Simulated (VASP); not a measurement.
# A VASP study of BaZnAsF (PBEsol): structure first, properties next

Aim: relax BaZnAsF, then compute properties on the relaxed cell. The steps: full relaxation (PBEsol), second relaxation, single point with fields (PBEsol), band structure (PBEsol), total and projected DOS (PBEsol), optical spectrum (PBEsol), bands along the symmetry lines (PBEsol + SOC), bands along the symmetry lines (HSE06), band structure (TB-mBJ), a single point (PBEsol), changed input and relaxing the atoms (PBEsol), changed input. The start is a computed cell from the Materials Project.

Calculated with VASP 6.6.1; PBEsol; plane waves and PAW (Ba_sv, Zn, As, F), in the first sound run; inputs show where later runs differ.

Most raw output is cut from this account.

## (1) Set-up

Before any relaxation, the start is as follows. It takes space group P4/nmm (No. 129, tetragonal). Conventional cell: a = 4.299 Å, b = 4.299 Å, c = 9.622 Å, α = 90.00°, β = 90.00°, γ = 90.00°. Nearest to Ba lie 4 F at 2.67 Å and 4 As at 3.49 Å. Nearest to Zn lie 4 As at 2.63 Å. Nearest to As lie 4 Zn at 2.63 Å and 4 Ba at 3.49 Å. Nearest to F lie 4 Ba at 2.67 Å. Farther neighbours and most contacts between anions are not listed.

## (2) Full relaxation (PBEsol)

The start need not lie at this functional's minimum. ISIF = 3 frees volume, shape and positions, and EDIFFG sets the threshold on forces and stress at which the search stops. PBEsol restores the gradient expansion of exchange and is tuned for the cells of solids.

INCAR

```
SYSTEM = BaZnAsF
PREC = Accurate
ENCUT = 520
EDIFF = 1E-06
NELM = 100
ISMEAR = 0
SIGMA = 0.05
LREAL = .FALSE.
ALGO = Normal
GGA = PS
NBANDS = 42
LORBIT = 11
LWAVE = .FALSE.
LCHARG = .FALSE.
KPAR = 4
IBRION = 2
NSW = 60
ISIF = 3
EDIFFG = -0.01
```

POSCAR

```
BaZnAsF
1.0
    4.2992330000      0.0000000000      0.0000000000
    0.0000000000      4.2992330000      0.0000000000
    0.0000000000      0.0000000000      9.6216940000
Ba Zn As F
2 2 2 2
Direct
    0.0000000000      0.5000000000      0.8354870000
    0.5000000000      0.0000000000      0.1645130000
    0.5000000000      0.5000000000      0.5000000000
    0.0000000000      0.0000000000      0.5000000000
    0.0000000000      0.5000000000      0.3433890000
    0.5000000000      0.0000000000      0.6566110000
    0.5000000000      0.5000000000      0.0000000000
    0.0000000000      0.0000000000      0.0000000000
```

KPOINTS

```
Automatic mesh
0
Gamma
5 5 3
0 0 0
```

PAW data sets: Ba_sv, Zn, As and F (PBE family, release 64).

The run is started by

```
$ mpirun -np 4 vasp_std
```

Wall time 52 s (4 MPI ranks of AMD EPYC 9R45, shared host); peak memory 1.2 GiB; 3.4 min of CPU time.

The gap is read at the computed k points alone, so it is an upper bound if they miss the band edges. Harder data sets than Ba_sv exist (the GW ones), and pressures, volumes and forces can shift noticeably with them. The PAW data sets were made with PBE, which is usual practice but a small mismatch for other functionals. The run keeps the 16 symmetry operations of its start, so it cannot find a distortion of lower symmetry.

Relaxation path:

| step | energy less that of the first step (eV) | largest force (eV/Å) | pressure (GPa) | volume (Å³) |
| --- | --- | --- | --- | --- |
| 1 | 0.0000 | 0.2447 | -3.22 | 177.84 |
| 2 | -0.0948 | 0.2199 | 0.82 | 166.59 |
| 3 | -0.1007 | 0.1376 | -0.06 | 168.67 |
| 4 | -0.1028 | 0.0793 | -0.04 | 168.38 |
| 5 | -0.1035 | 0.0468 | 0.00 | 167.74 |
| 6 | -0.1038 | 0.0036 | 0.01 | 167.97 |

```csv
"conventional cell, symmetrised",before,after,change
a (Å),4.299,4.212,-2.0 %
b (Å),4.299,4.212,-2.0 %
c (Å),9.622,9.469,-1.6 %
volume (Å³/atom),22.23,21.00,-5.6 %
```

The relaxed structure:

```
Ba Zn As F
1.0
     4.21165    0.00000    0.00000
     0.00000    4.21165    0.00000
     0.00000    0.00000    9.46948
Ba Zn As F
2 2 2 2
Direct
  0.00000 0.50000 0.83460
  0.50000 0.00000 0.16540
  0.50000 0.50000 0.50000
  0.00000 0.00000 0.50000
  0.00000 0.50000 0.34345
  0.50000 0.00000 0.65655
  0.50000 0.50000 0.00000
  0.00000 0.00000 0.00000
```

A gap read on the k-mesh alone can miss the band edges.

Numbers from this step:

| Quantity | Value |
| --- | --- |
| electrons | 68 |
| bands | 42 |
| irreducible k-points | 12 |
| symmetry operations | 16 |
| free energy (TOTEN) | -36.58 eV |
| Fermi energy | 3.187 eV |
| pressure | 0.008855 GPa |
| metallic | no |
| valence top at k | 0, 0, 0 |
| conduction bottom at k | 0, 0, 0 |
| least direct gap at k | 0, 0, 0 |
| SCF cycles over all ionic steps | 53 |
| gap on the k-mesh | 0.1973 eV |
| least direct gap on the k-mesh | 0.1973 eV |

It ends with a largest force of 0.004 eV/Å and a pressure of 0.01 GPa.

## (3) Second relaxation

The basis stayed that of the start cell while the cell moved. A rerun from the cell reached resets it; the error of the finite cutoff stays.

INCAR is that of step 2.

POSCAR

```
BaZnAsF
1.0
    4.2116511688      0.0000000000      0.0000000000
    0.0000000000      4.2116511688      0.0000000000
    0.0000000000      0.0000000000      9.4694780692
Ba Zn As F
2 2 2 2
Direct
    0.0000000000      0.5000000000      0.8346019592
    0.5000000000      0.0000000000      0.1653980408
    0.5000000000      0.5000000000      0.5000000000
    0.0000000000      0.0000000000      0.5000000000
    0.0000000000      0.5000000000      0.3434521217
    0.5000000000      0.0000000000      0.6565478783
    0.5000000000      0.5000000000      0.0000000000
    0.0000000000      0.0000000000      0.0000000000
```

KPOINTS is that of step 2.

The run is started by

```
$ mpirun -np 4 vasp_std
```

The job ended after 13 s (4 MPI ranks; peak memory 1.1 GiB; 51 s of CPU time).

Little changed from the start: no atom moved by 0.005 Å and no cell edge by 0.1 %.

Numbers from this step:

| Item | Value |
| --- | --- |
| Fermi energy | 3.186 eV |
| pressure | -0.01243 GPa |
| SCF cycles over all ionic steps | 14 |

It ends with a largest force of 0.004 eV/Å and a pressure of -0.01 GPa. The volume moved by under 0.01 %: the run met its threshold at the first step.

## (4) Single point with fields (PBEsol)

The relaxed cell gets a fresh self-consistent run, on a basis set for its own volume, to fix the density and to check the remaining stress.

Edit INCAR of step 3 so:

```diff
@@ -13,7 +13,5 @@
 LWAVE = .FALSE.
-LCHARG = .FALSE.
-KPAR = 4
-IBRION = 2
-NSW = 60
-ISIF = 3
-EDIFFG = -0.01
+LCHARG = .TRUE.
+ISIF = 2
+LELF = .TRUE.
+LVHAR = .TRUE.
```

POSCAR is that of step 3.

KPOINTS is that of step 3.

The run is started by

```
$ mpirun -np 4 vasp_std
```

Run time: 13 s. Hardware: 4 MPI ranks; peak memory 0.65 GiB.

Numbers from this step:

```
SCF cycles                     : 14
bands                          : 44
pressure                       : -0.01014 GPa
gap on the k-mesh              : 0.1974 eV
least direct gap on the k-mesh : 0.1974 eV
```

Valence electrons inside each PAW sphere by angular momentum. Sphere charges, by row:

```csv
atom,s (e),p (e),d (e),tot (e)
Ba1,2.002,5.61,0.288,7.899
Ba2,2.002,5.61,0.288,7.899
Zn3,0.537,0.449,9.76,10.75
Zn4,0.537,0.449,9.76,10.75
As5,1.215,1.578,0.02,2.813
As6,1.215,1.578,0.02,2.813
F7,1.734,4.35,0,6.084
F8,1.734,4.35,0,6.084
```

ELF in the ac plane at fractional y = 0.000, with atoms of Ba and Zn and As and F within 0.2 Å of it. It is the smooth field of the valence electrons, not physical close to the nuclei.

Ten even steps from '0' (0.01) to '9' (0.90), each cell a mean:
```
78851000002688
88630000001478
33100001000023
00001356521000
00136899875200
01368999998520
12589999999741
23689866799742
23589854688742
22368877887422
01236777774210
00123455542200
00122222222210
11221100011221
22211000001122
22100000000112
11001356520001
00026999985100
00169998998400
00279965799610
10169977898400
65127999995125
88622689841378
68840023101687
```
Columns run along a (4.2 Å), rows up along c (9.5 Å). Atoms in or near the plane, at fractional coordinates: Ba at (0.50, 0.17), Zn at (0.00, 0.50), As at (0.50, 0.66), F at (0.00, 0.00).

Valence density in the ac plane at fractional y = 0.000, with atoms of Ba and Zn and As and F within 0.2 Å of it. It is the smooth field of the valence electrons, not physical close to the nuclei.

Ten steps, logarithmic in the rise over the least value, from '_' (0 e/Å³) to '@' (17 e/Å³), each cell a mean:
```
%%##==::..............--++##
====::................::--==
::........................::
............................
............::::............
........::::----::::::......
......::::----------::::....
....::::----..__::----::....
..::::::----..__::----::::..
--::::::------------::::::--
##**==::::::::::::::::::++##
@@%%++--::::::::::::::--##@@
@@%%++::............::--**%%
++==::::..............::--++
::::....................::::
............................
..........::::::::..........
........::--======--::......
......::--==========--::....
......--====--::======::....
......--============--::....
--::::::--==========--::::::
**++--::::::------::::::==**
@@%%++::............::--**%%
```
Columns run along a (4.2 Å), rows up along c (9.5 Å). Atoms in or near the plane, at fractional coordinates: Ba at (0.50, 0.17), Zn at (0.00, 0.50), As at (0.50, 0.66), F at (0.00, 0.00).

Electrostatic potential energy in the ac plane at fractional y = 0.000, with atoms of Ba and Zn and As and F within 0.2 Å of it. With pseudopotentials it is smooth inside the atoms' cores, unlike the true potential.

Ten even steps from '_' (-44 eV) to '@' (3 eV), each cell a mean:
```
__::%%@@@@@@@@@@@@@@@@@@**__
##%%@@@@@@@@@@@@@@@@@@@@@@%%
@@@@@@@@@@@@@@@@@@@@@@@@@@@@
@@@@@@@@@@@@@@@@@@@@@@@@@@@@
@@@@@@@@@@@@@@@@@@@@@@@@@@@@
@@@@@@@@@@%%####%%@@@@@@@@@@
@@@@@@@@%%--..__..++%%@@@@@@
@@@@@@%%++__::++....##@@@@@@
@@@@@@%%++__::++....##@@@@@@
####%%%%##--..__..++%%%%%%##
######%%%%%%####%%%%%%######
########@@@@@@@@@@@@%%######
######%%@@@@@@@@@@@@@@######
######@@@@@@@@@@@@@@@@%%####
%%%%@@@@@@@@@@@@@@@@@@@@@@%%
@@@@@@@@@@@@@@@@@@@@@@@@@@@@
@@@@@@@@%%%%%%%%%%%%@@@@@@@@
@@@@@@%%####******##%%%%@@@@
@@@@%%##**++======**##%%@@@@
@@@@%%##**==::::--++**##@@@@
@@@@%%##**==------++**%%@@@@
@@@@@@%%##**++++++**##%%@@@@
--++@@@@%%########%%%%@@%%==
____##@@@@@@%%%%%%@@@@@@==__
```
Columns run along a (4.2 Å; values clipped at the 3rd and 97th percentile), rows up along c (9.5 Å). Atoms in or near the plane, at fractional coordinates: Ba at (0.50, 0.17), Zn at (0.00, 0.50), As at (0.50, 0.66), F at (0.00, 0.00).

In this run the pressure is -0.01 GPa, small enough to go on.

## (5) Band structure (PBEsol)

Levels along the symmetry lines show where the bands peak and cross; KPOINTS_OPT computes them in the converged potential.

INCAR

```
SYSTEM = BaZnAsF
PREC = Accurate
ENCUT = 520
EDIFF = 1E-06
NELM = 100
ISMEAR = 0
SIGMA = 0.05
LREAL = .FALSE.
ALGO = Normal
GGA = PS
NBANDS = 54
LORBIT = 11
LWAVE = .FALSE.
LCHARG = .FALSE.
KPAR = 4
```

POSCAR is that of step 4.

KPOINTS is that of step 4.

KPOINTS_OPT

```
Line mode
12
Line-mode
Reciprocal
  0.00000000   0.00000000   0.00000000 GAMMA
  0.00000000   0.50000000   0.00000000 X

  0.00000000   0.50000000   0.00000000 X
  0.50000000   0.50000000   0.00000000 M

  0.50000000   0.50000000   0.00000000 M
  0.00000000   0.00000000   0.00000000 GAMMA

  0.00000000   0.00000000   0.00000000 GAMMA
  0.00000000   0.00000000   0.50000000 Z

  0.00000000   0.00000000   0.50000000 Z
  0.00000000   0.50000000   0.50000000 R

  0.00000000   0.50000000   0.50000000 R
  0.50000000   0.50000000   0.50000000 A

  0.50000000   0.50000000   0.50000000 A
  0.00000000   0.00000000   0.50000000 Z

  0.00000000   0.50000000   0.00000000 X
  0.00000000   0.50000000   0.50000000 R

  0.50000000   0.50000000   0.00000000 M
  0.50000000   0.50000000   0.50000000 A
```

The run is started by

```
$ mpirun -np 4 vasp_std
```

It took 83 s on 4 MPI ranks; peak memory 1.3 GiB; 5.5 min of CPU time.

Spin-orbit coupling is off here; with elements this heavy it splits and shifts levels by tenths of an eV or more.

Numbers from this step:

| Quantity | Value |
| --- | --- |
| bands | 54 |
| pressure | -0.009165 GPa |
| least gap on mesh and path | 0.1971 eV |
| least direct gap on mesh and path | 0.1972 eV |

Electronic bands along the path, in eV, zero at the valence-band top; v1 is the highest filled band, c1 the lowest empty one:

| point | v4 | v3 | v2 | v1 | c1 | c2 | c3 | c4 |
| --- | --- | --- | --- | --- | --- | --- | --- | --- |
| Γ | -2.18 | -0.69 | 0.00 | 0.00 | 0.20 | 1.41 | 1.89 | 2.23 |
| 0.45 of the way | -1.85 | -1.31 | -0.65 | -0.19 | 1.17 | 2.34 | 2.58 | 3.10 |
| X | -1.17 | -1.17 | -0.94 | -0.94 | 1.79 | 1.79 | 2.72 | 2.72 |
| 0.45 of the way | -2.19 | -2.19 | -1.55 | -1.55 | 2.35 | 2.35 | 3.05 | 3.05 |
| M | -2.61 | -2.61 | -2.51 | -2.51 | 2.20 | 2.20 | 2.87 | 2.87 |
| 0.45 of the way | -3.05 | -1.77 | -1.43 | -1.12 | 2.44 | 2.56 | 3.03 | 3.09 |
| Γ | -2.18 | -0.69 | 0.00 | 0.00 | 0.20 | 1.41 | 1.89 | 2.23 |
| 0.45 of the way | -2.18 | -0.82 | 0.00 | 0.00 | 0.24 | 1.43 | 1.94 | 2.18 |
| Z | -2.18 | -1.00 | -0.01 | -0.01 | 0.32 | 1.52 | 1.67 | 2.54 |
| 0.45 of the way | -1.83 | -1.12 | -0.66 | -0.22 | 1.23 | 2.26 | 2.52 | 3.53 |
| R | -1.13 | -1.13 | -0.93 | -0.93 | 1.88 | 1.88 | 2.71 | 2.71 |
| 0.55 of the way | -2.42 | -2.42 | -1.79 | -1.79 | 2.62 | 2.62 | 3.02 | 3.02 |
| A | -2.56 | -2.56 | -2.54 | -2.54 | 2.39 | 2.39 | 2.95 | 2.95 |
| 0.45 of the way | -3.08 | -1.76 | -1.44 | -1.10 | 2.61 | 2.85 | 3.14 | 3.49 |
| Z | -2.18 | -1.00 | -0.01 | -0.01 | 0.32 | 1.52 | 1.67 | 2.54 |
| jump to X | -1.17 | -1.17 | -0.94 | -0.94 | 1.79 | 1.79 | 2.72 | 2.72 |
| 0.55 of the way | -1.15 | -1.15 | -0.93 | -0.93 | 1.83 | 1.83 | 2.73 | 2.73 |
| R | -1.13 | -1.13 | -0.93 | -0.93 | 1.88 | 1.88 | 2.71 | 2.71 |
| jump to M | -2.61 | -2.61 | -2.51 | -2.51 | 2.20 | 2.20 | 2.87 | 2.87 |
| 0.45 of the way | -2.58 | -2.58 | -2.53 | -2.53 | 2.28 | 2.28 | 2.91 | 2.91 |
| A | -2.56 | -2.56 | -2.54 | -2.54 | 2.39 | 2.39 | 2.95 | 2.95 |

Of the projections kept (Ba, Zn, As, F), the largest for each band there; the rest of the weight can lie on other orbitals:

```
point       v4       v3       v2       v1       c1       c2       c3       c4
    Γ  As 0.57  As 0.61  As 0.74  As 0.74  Zn 0.82  Zn 0.41  As 0.55  Ba 0.47
    X  As 0.66  As 0.66  As 0.66  As 0.66  Zn 0.46  Zn 0.46  Ba 0.62  Ba 0.62
    M  As 0.60  As 0.60  As 0.57  As 0.57  Ba 0.43  Ba 0.43  Zn 0.40  Zn 0.40
    Γ  As 0.57  As 0.61  As 0.74  As 0.74  Zn 0.82  Zn 0.41  As 0.55  Ba 0.47
    Z  As 0.56  As 0.67  As 0.74  As 0.74  Zn 0.86  Zn 0.43  Ba 0.72  As 0.51
    R  As 0.67  As 0.67  As 0.66  As 0.66  Zn 0.50  Zn 0.50  Ba 0.66  Ba 0.66
```

The path finds the gap of the mesh within 0.02 eV, so the mesh comes close to both band edges.

## (6) Total and projected DOS (PBEsol)

A density of states needs more k-points than a total energy; ISMEAR = -5 takes tetrahedra, and LORBIT projects the states on the PAW spheres. The mesh is finer than in the run before.

Edit INCAR of step 5 so:

```diff
@@ -5,3 +5,3 @@
 NELM = 100
-ISMEAR = 0
+ISMEAR = -5
 SIGMA = 0.05
@@ -15 +15,2 @@
 KPAR = 4
+NEDOS = 2001
```

POSCAR is that of step 5.

KPOINTS

```
Automatic mesh
0
Gamma
8 8 4
0 0 0
```

The run is started by

```
$ mpirun -np 4 vasp_std
```

Elapsed: 52 s, on 4 MPI ranks; peak memory 1.9 GiB; 3.4 min of CPU time.

Numbers from this step:

```
irreducible k-points           : 45
free energy (TOTEN)            : -36.62 eV
Fermi energy                   : 3.078 eV
pressure                       : -0.02170 GPa
gap on the k-mesh              : 0.2062 eV
least direct gap on the k-mesh : 0.2062 eV
```

The density of states has structure finer than the step of the table below, so its rows give means over 1 eV, whole bins alone (the curve runs from -12.0 to 4.25 eV). Peaks (eV: height): total -10.2: 16.6, -7.1: 42.2, -6.9: 44.2, -5.5: 20.5; As p -4.4: 1.35, -1.4: 1.52, -0.7: 1.63, 3.0: 0.786; F p -5.5: 13.0, -5.0: 8.76, -4.7: 11.2; Zn s -7.3: 0.255, -4.4: 1.93, 2.4: 0.628, 3.0: 1.32; Ba d 2.4: 1.74, 3.0: 1.44, 3.6: 1.37, 4.1: 1.50.

States under -12.0 eV and over 4.2 eV are left out. Table of density of states by energy, zero at the valence-band top; means over each step; 7 of 9 lines; values in states/eV/cell:

```
energy (eV)  total    As p      F p     Zn s     Ba d     Zn p     Zn d
        -11   1.39  0.0105  0.00569    0.110  0.00227   0.0191   0.0351
        -10   2.61  0.0107  0.00611   0.0351  0.00612   0.0694    0.194
         -9      0       0        0        0        0        0        0
         -8      0       0        0        0        0        0        0
         -7   20.0   0.128   0.0191   0.0832  0.00839   0.0276     18.6
         -6   1.81  0.0101     1.14  0.00721   0.0625  0.00240   0.0167
         -5   10.8   0.152     7.01    0.194    0.256   0.0266    0.125
         -4   3.05   0.417    0.260    0.541   0.0192   0.0758    0.190
         -3   1.16   0.264   0.0179   0.0407   0.0159    0.140   0.0233
         -2   3.01   0.813   0.0375   0.0264   0.0743    0.298    0.105
         -1   3.68    1.18   0.0425   0.0103    0.101    0.215    0.190
          0  0.449   0.163  0.00513  0.00469   0.0136   0.0138   0.0293
          1  0.279  0.0104  0.00194   0.0795   0.0177   0.0136  0.00772
          2   3.28   0.207   0.0575    0.307    0.523    0.119   0.0771
          3   4.54   0.301   0.0715    0.370    0.831    0.152   0.0995
```

The gap on this mesh is 0.21 eV. In the top eV of the valence band the largest shares in the PAW spheres are As p 34 % and Zn d 6 %. The rest lies in smaller channels or between the spheres.

## (7) Optical spectrum (PBEsol)

LOPTICS sums transitions from filled to empty bands. NBANDS is raised for it.

INCAR

```
SYSTEM = BaZnAsF
PREC = Accurate
ENCUT = 520
EDIFF = 1E-06
NELM = 100
ISMEAR = 0
SIGMA = 0.05
LREAL = .FALSE.
ALGO = Normal
GGA = PS
NBANDS = 98
LORBIT = 11
LWAVE = .FALSE.
LCHARG = .FALSE.
KPAR = 4
LOPTICS = .TRUE.
NEDOS = 1500
CSHIFT = 0.1
```

POSCAR is that of step 6.

KPOINTS is that of step 6.

The run is started by

```
$ mpirun -np 4 vasp_std
```

Run time: 1.7 min. Hardware: 4 MPI ranks; peak memory 4.6 GiB.

With so small a gap the low-energy part of the spectrum hangs on the few k-points near the gap and is not converged. These are independent-particle spectra without excitons or local fields, and fine structure depends on the mesh and on CSHIFT.

This step gave:

```yaml
bands: 98
fermi_energy: 3.183 eV
pressure: -0.02610 GPa
```

The imaginary dielectric function has structure finer than the step of the table below, so its rows give means over 1 eV, whole bins alone (the curve runs from 0 to 25.0 eV). Peaks (eV: height): xx 3.0: 19.9, 4.6: 14.6; zz 3.9: 19.5.

The imaginary dielectric function by photon energy; means over each step:

```csv
photon energy (eV),xx,zz
1,0.333,0.0899
2,5.39,0.395
3,14.7,4.32
4,10.2,15.7
5,9.77,9.33
6,3.40,4.66
7,2.44,2.29
8,1.79,2.26
9,1.84,1.94
10,2.06,2.50
11,1.27,1.64
12,1.02,0.892
13,0.791,0.908
14,0.710,0.727
15,1.48,1.34
16,1.41,1.44
17,1.68,1.64
18,1.90,1.95
19,1.47,1.53
20,1.25,1.14
21,0.696,0.702
22,0.571,0.575
23,0.383,0.443
24,0.337,0.369
```

Real dielectric function against photon energy:

```
photon energy (eV)       xx       zz
               0.0     10.7     7.62
               0.5     10.7     7.71
               1.0     11.6     7.99
               1.5     13.7     8.53
               2.0     16.8     9.53
               2.5     16.9     11.7
               3.0     4.49     12.3
               3.5     3.31     16.3
               4.0     5.39     4.75
               4.5     1.88   -0.312
               5.0    -3.88    -1.63
               5.5    -3.50    -3.01
               6.0    -2.73    -2.45
               6.5    -1.58    -2.06
               7.0   -0.933   -0.783
               7.5   -0.699    0.122
               8.0   -0.429   -0.300
               8.5    0.166    0.111
               9.0    0.219    0.496
               9.5    0.334    0.716
              10.0   0.0307  -0.0357
              10.5   -0.300   -0.348
              11.0  -0.0801   -0.410
              11.5    0.145   -0.365
              12.0    0.185    0.158
              12.5    0.350    0.421
              13.0    0.466    0.484
              13.5    0.711    0.519
              14.0     1.01    0.961
              14.5     1.58     1.30
              15.0    0.998     1.12
              15.5    0.837     1.02
              16.0    0.849    0.750
              16.5    0.953    0.997
              17.0     1.04    0.984
              17.5    0.710    0.731
              18.0    0.325    0.648
              18.5  -0.0416   -0.204
              19.0  -0.0698   -0.202
              19.5  -0.0497   -0.184
              20.0   -0.368   -0.312
              20.5   -0.442   -0.343
              21.0   -0.187   -0.197
              21.5  -0.0759  -0.0287
              22.0   -0.110  -0.0871
              22.5  -0.0582  0.00637
              23.0   0.0750   0.0791
              23.5    0.124    0.109
              24.0    0.176    0.134
              24.5    0.203    0.181
```

The mean of ε2 over directions passes 5 % of its top at 1.55 eV, against a least direct gap of 0.21 eV on this mesh, so the first direct transitions are weak, forbidden or few.

(Part 1 of 2 ends here.)

[Lines on the potential files, build, host, timing and source positions are cut from VASP's logs without a mark.]

[Logs are printed without paths, hosts, clocks, repeated set-up lines and the standing remarks that a program may print on its own settings, such as how far it seeks lower states.]

[Hosts, paths, dates, database ids (printed as entryN), source tags and the programs' standing remarks are cut or masked in the printed files.]

[In band tables of VASP the shares of atoms and orbitals are scaled to a sum of 1 inside the atoms' spheres.]
